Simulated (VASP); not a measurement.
# GeSbTe3 (Pmmm) in VASP: a series of runs, part 2 of 2

VASP 6.6.1. The steps go on from the part before.

**4. Relaxation of cell and atoms, PBE**

This run uses another cell than the first one, of 36.40 Å³/atom.

Contents of INCAR:

```
  PREC = Accurate
  ENCUT = 600
  EDIFF = 1E-7
  ISMEAR = 0
  SIGMA = 0.1
  LREAL = F
  LASPH = T
  NELM = 80
  ALGO = Normal
  ISIF = 3
  LWAVE = F
  LCHARG = F
  GGA = PE
  IBRION = 2
  NSW = 90
  EDIFFG = -0.04
```

Contents of KPOINTS:

```
regular mesh
0
Gamma
  4 4 2
```

Contents of POSCAR:

```
GeSbTe3
1.0
    4.1538039500      0.0000000000      0.0000000000
    0.0000000000      5.8058455900      0.0000000000
    0.0000000000      0.0000000000      7.5463139100
Ge Sb Te
1 1 3
Direct
    0.0000000000      0.5000000000      0.0000000000
    0.5000000000      0.0000000000      0.0000000000
    0.5000000000      0.0000000000      0.2865190000
    0.5000000000      0.0000000000      0.7134810000
    0.0000000000      0.5000000000      0.5000000000
```

Potentials or basis: VASP PAW PBE potentials, release 64 (Ge_d, Sb, Te).

Command:

```bash
cat potpaw_PBE.64/Ge_d/POTCAR potpaw_PBE.64/Sb/POTCAR potpaw_PBE.64/Te/POTCAR > POTCAR
mpirun -np 1 vasp_std > vasp.out
```

OUTCAR:

```text
PREC = Accurate
   ENCUT = 600
   EDIFF = 1E-7
   ISMEAR = 0
   LREAL = F
   LASPH = T
   NELM = 80
   ISIF = 3
   GGA = PE
   IBRION = 2
   NSW = 90
   EDIFFG = -0.04

 ion  position               nearest neighbor table
   1  0.000  0.500  0.000-
   2  0.500  0.000  0.000-   3 2.16   4 2.16
   3  0.500  0.000  0.287-   2 2.16   4 3.22
   4  0.500  0.000  0.713-   2 2.16   3 3.22
   5  0.000  0.500  0.500-

  LATTYP: Found a simple orthorhombic cell.
 ALAT       =     4.1538039500
 B/A-ratio  =     1.3977177690
 C/A-ratio  =     1.8167236588

  Lattice vectors:

 A1 = (   4.1538039500,   0.0000000000,   0.0000000000)
 A2 = (   0.0000000000,   5.8058455900,   0.0000000000)
 A3 = (   0.0000000000,   0.0000000000,   7.5463139100)

Analysis of symmetry for initial positions (statically):
=====================================================================
 Subroutine PRICEL returns:
 Original cell was already a primitive cell.

 Routine SETGRP: Setting up the symmetry group for a
 simple orthorhombic supercell.

 Subroutine GETGRP returns: Found  8 space group operations
 (whereof  8 operations were pure point group operations)
 out of a pool of  8 trial point group operations.

The static configuration has the point symmetry D_2h.

Analysis of symmetry for dynamics (positions and initial velocities):
=====================================================================
 Subroutine PRICEL returns:
 Original cell was already a primitive cell.

 Routine SETGRP: Setting up the symmetry group for a
 simple orthorhombic supercell.

 Subroutine GETGRP returns: Found  8 space group operations
 (whereof  8 operations were pure point group operations)
 out of a pool of  8 trial point group operations.

The dynamic configuration has the point symmetry D_2h.

 Subroutine INISYM returns: Found  8 space group operations
 (whereof  8 operations are pure point group operations),
 and found     1 'primitive' translations
[... 126 lines left out ...]
 non-spin polarized calculation
 Gauss-broadening in eV      SIGMA  =   0.10
  energy-cutoff  :      600.00
  volume of cell :      181.99
 maximum number of plane-waves:      6101
 NGX is ok and might be reduce to    36
   NGX = 17   NGY = 23   NGZ = 31

--------------------------------------- Ionic step        1  -------------------------------------------

 number of electron      37.0000001 magnetization

 Free energy of the ion-electron system (eV)
  ---------------------------------------------------
  ext. energy  EPLUGINS =         0.00000000
  ---------------------------------------------------
  free energy    TOTEN  =        -8.47557999 eV

  energy without entropy =       -8.44740251  energy(sigma->0) =       -8.46149125

------------------------ aborting loop because EDIFF is reached ----------------------------------------

  FORCE on cell =-STRESS in cart. coord.  units (eV):
  Direction    XX          YY          ZZ          XY          YZ          ZX
  --------------------------------------------------------------------------------------
  -------------------------------------------------------------------------------------
  Total       -4.1119804     -3.2358466     56.8758327      0.0000000      0.0000000      0.0000000
  in kB      -36.2005589    -28.4873577    500.7166202      0.0000000      0.0000000      0.0000000
  external PRESSURE =     145.3429012 kB  Pullay stress =       0.0000000 kB
[... 98 lines left out ...]
  FREE ENERGIE OF THE ION-ELECTRON SYSTEM (eV)
  ---------------------------------------------------
  free  energy   TOTEN  =       -13.0713597142 eV

  energy  without entropy=      -13.0406279143  energy(sigma->0) =      -13.05599381

 E-fermi :   4.5950     XC(G=0):  -8.7998

 val. band max:        4.5083406451   @ k =   0.0000   0.0000   0.5000
 cond. band min:       4.6076542494   @ k =   0.0000   0.5000   0.5000
 fundamental gap:      0.0993136042
 Fermi energy:         4.5950197112

 k-point     1 :       0.0000    0.0000    0.0000
  band No.  band energies     occupation
      1     -20.7420      2.00000
      2     -20.7230      2.00000
      3     -20.7063      2.00000
      4     -20.6425      2.00000
      5     -20.6424      2.00000
      6      -8.1642      2.00000
[... 439 lines left out ...]
     21       4.9478      0.00000
     22       8.4160      0.00000

[... ionic steps 4 to 16 ...]

--------------------------------------- Ionic step       17  -------------------------------------------

 number of electron      37.0000016 magnetization

------------------------ aborting loop because EDIFF is reached ----------------------------------------
[... 73 lines left out ...]
--------------------------------------- Ionic step       19  -------------------------------------------

 number of electron      37.0000009 magnetization

 Free energy of the ion-electron system (eV)
  ---------------------------------------------------
  ext. energy  EPLUGINS =         0.00000000
  ---------------------------------------------------
  free energy    TOTEN  =       -16.01031752 eV

  energy without entropy =      -15.99498962  energy(sigma->0) =      -16.00265357

 E-fermi :   6.1236     XC(G=0):  -9.3855

 val. band max:        6.0989263363   @ k =   0.0000   0.5000   0.0000
 cond. band min:       6.1716968243   @ k =   0.5000   0.0000   0.5000
 fundamental gap:      0.0727704880
 Fermi energy:         6.1235829676

 k-point     1 :       0.0000    0.0000    0.0000
  band No.  band energies     occupation
      1     -18.8976      2.00000
      2     -18.8822      2.00000
      3     -18.8740      2.00000
      4     -18.8569      2.00000
      5     -18.8531      2.00000
      6      -7.6372      2.00000
[... 471 lines left out ...]
  FREE ENERGIE OF THE ION-ELECTRON SYSTEM (eV)
  ---------------------------------------------------
  free  energy   TOTEN  =       -16.0103175220 eV

  energy  without entropy=      -15.9949896181  energy(sigma->0) =      -16.00265357

 reached required accuracy - stopping structural energy minimisation
```

CONTCAR:

```text
GeSbTe3
   1.00000000000000
     3.4728143680049235   -0.0000000000000000    0.0000000000000000
    -0.0000000000000000    5.0231574153492184    0.0000000000000000
     0.0000000000000000    0.0000000000000000    8.8672680479746777
  Ge              Sb              Te
     1     1     3
Direct
     1.0000000000000000    0.5000000000000000    0.0000000000000000
     0.5000000000000000    0.0000000000000000    0.0000000000000000
     0.5000000000000000    1.0000000000000000    0.3369924966043766
     0.5000000000000000    0.0000000000000000    0.6630075033956236
     0.0000000000000000    0.5000000000000000    0.5000000000000000

  0.00000000E+00  0.00000000E+00  0.00000000E+00
  0.00000000E+00  0.00000000E+00  0.00000000E+00
  0.00000000E+00  0.00000000E+00  0.00000000E+00
  0.00000000E+00  0.00000000E+00  0.00000000E+00
  0.00000000E+00  0.00000000E+00  0.00000000E+00
```

Run time: 21 min. Hardware: 1 thread of Intel Xeon Platinum 8375C at 2.90GHz (Ice Lake), shared host; peak memory 0.4 GiB.

What came out:

| Quantity | Value |
| --- | --- |
| Free energy | -16.0103 eV |
| Relaxed volume | 30.94 Å³/atom |
| Relaxed cell | a = 3.473 Å, b = 5.023 Å, c = 8.867 Å, α = 90.00°, β = 90.00°, γ = 90.00° |
| Space group after relaxing (to 0.1 Å) | Pmmm (No. 47) |
| Energy gained by relaxing | 1506.9 meV/atom |
| Ionic steps | 19 |
| Pressure after relaxing | -0.1 GPa |
| Largest force after relaxing | 0.005 eV/Å |

Forces in eV/Å, atoms in the order of the input:
```
Ge   0.000  0.000  0.000
Sb   0.000  0.000  0.000
Te   0.000  0.000  0.005
Te   0.000  0.000 -0.005
Te   0.000  0.000  0.000
```

Stress tensor (GPa, compression positive):
```
 0.03  0.00  0.00
 0.00 -0.06  0.00
 0.00  0.00 -0.18
```

Step by step:
```tsv
step	energy change (eV)	largest force (eV/Å)	pressure (GPa)	volume (Å³)
1	0.0000	12.5511	14.53	181.99
2	-4.5780	1.7294	-6.25	262.23
3	-4.5958	1.6552	-6.31	259.02
4	-4.6201	1.5651	-6.39	255.81
5	-5.5478	0.1698	-6.63	220.29
6	-5.8085	1.0254	-3.59	201.50
7	-5.8739	0.2688	-5.58	209.60
8	-5.8966	0.4522	-5.04	206.84
9	-7.0250	0.3104	-3.77	177.77
10	-7.4877	0.0704	-0.06	155.87
11	-7.4897	0.1239	0.51	153.86
12	-7.4899	0.0968	0.23	154.84
13	-7.5135	0.1165	-0.11	155.23
14	-7.5164	0.1809	-0.21	155.36
15	-7.5152	0.2510	-0.38	155.59
16	-7.5170	0.2227	-0.28	155.45
17	-7.5310	0.0963	0.01	154.34
18	-7.5327	0.0055	0.19	153.71
19	-7.5347	0.0051	-0.07	154.68
```

Final structure:
```
Ge Sb Te
1.0
     3.47281    0.00000    0.00000
     0.00000    5.02316    0.00000
     0.00000    0.00000    8.86727
Ge Sb Te
1 1 3
Direct
  0.00000 0.50000 0.00000
  0.50000 0.00000 0.00000
  0.50000 0.00000 0.33699
  0.50000 0.00000 0.66301
  0.00000 0.50000 0.50000
```

Caveat: the k points lie up to 0.45 Å⁻¹ apart in the final cell; the volume moved by over 15 % at a fixed basis, so the end points are rough; the highest band isn't always empty, so the run may have too few bands; spin-orbit coupling is left out, which moves the levels of the heavy elements.

**5. The runs side by side**

```tsv
task	cell	cutoff (eV)	gap on the mesh (eV)	pressure (GPa)	largest force (eV/Å)
single point	a = 3.490, b = 5.025, c = 8.809 Å, 5 atoms, atomic positions A	520	none	0.0	-
single point	a = 4.154, b = 5.806, c = 7.546 Å, 5 atoms, atomic positions B	520	none	14.5	12.55
relaxation of cell and atoms	relaxed from a = 4.154, b = 5.806, c = 7.546 Å, 5 atoms, atomic positions B	600	-	-0.1	0.01
```

Alike in all rows: level PBE; potentials or basis VASP PAW PBE potentials, release 64 (Ge_d, Sb, Te); no spin polarisation; k mesh 4 × 4 × 2; smearing gaussian 0.1 eV.

Caveats: all runs use coarse meshes; spin-orbit coupling is left out, which moves the levels of the heavy elements; forces of over 1 eV/Å act on the atoms, so gaps and moduli don't describe the material at rest (at least some runs); the volume moved by over 15 % at a fixed basis, so the end points are rough (at least some runs); the highest band isn't always empty, so the run may have too few bands (at least some runs).

Total energies depend on the potentials used, so only differences within one code and one set of settings carry meaning.

The gap in the log of VASP goes by the Fermi energy; the results here count the filled bands.

Follow-up:

There is a warning in the output of one of the VASP runs behind these results (GeSbTe3, PBE, 4×4×2 mesh):

```
Your highest band is occupied at some k-points! Unless you are
performing a calculation for an insulator or semiconductor, without
unoccupied bands, you have included TOO FEW BANDS!! Please increase
the parameter NBANDS in file INCAR to ensure that the highest band
is unoccupied at all k-points. It is always recommended to include
a few unoccupied bands to accelerate the convergence of
molecular-dynamics runs (even for insulators or semiconductors),
since the presence of unoccupied bands improves wavefunction
prediction and helps to suppress 'band-crossings'.
```

With 22 bands the highest one wasn't always empty. A run without an empty band can't tell whether further states should be occupied, and if they should, its results are off.

The run was repeated with this line in the INCAR, all else as before:

```
NBANDS = 31
```

The warning no longer appears.

|  | first run | second run |
| --- | --- | --- |
| energy per atom, σ → 0 (eV) | -3.2005 | -3.2015 |
| relaxed volume per atom (Å³) | 30.94 | 30.93 |
| relaxed length of the first cell vector (Å) | 3.473 | 3.460 |
| relaxed length of the second cell vector (Å) | 5.023 | 5.041 |
| relaxed length of the third cell vector (Å) | 8.867 | 8.864 |

Here the values hardly move, which could only be known by checking.

Both runs used VASP 6.6.1, the later one in a build with local bug fixes. The second took 19 min on one core of an Intel Xeon 6975P-C, on a shared host.
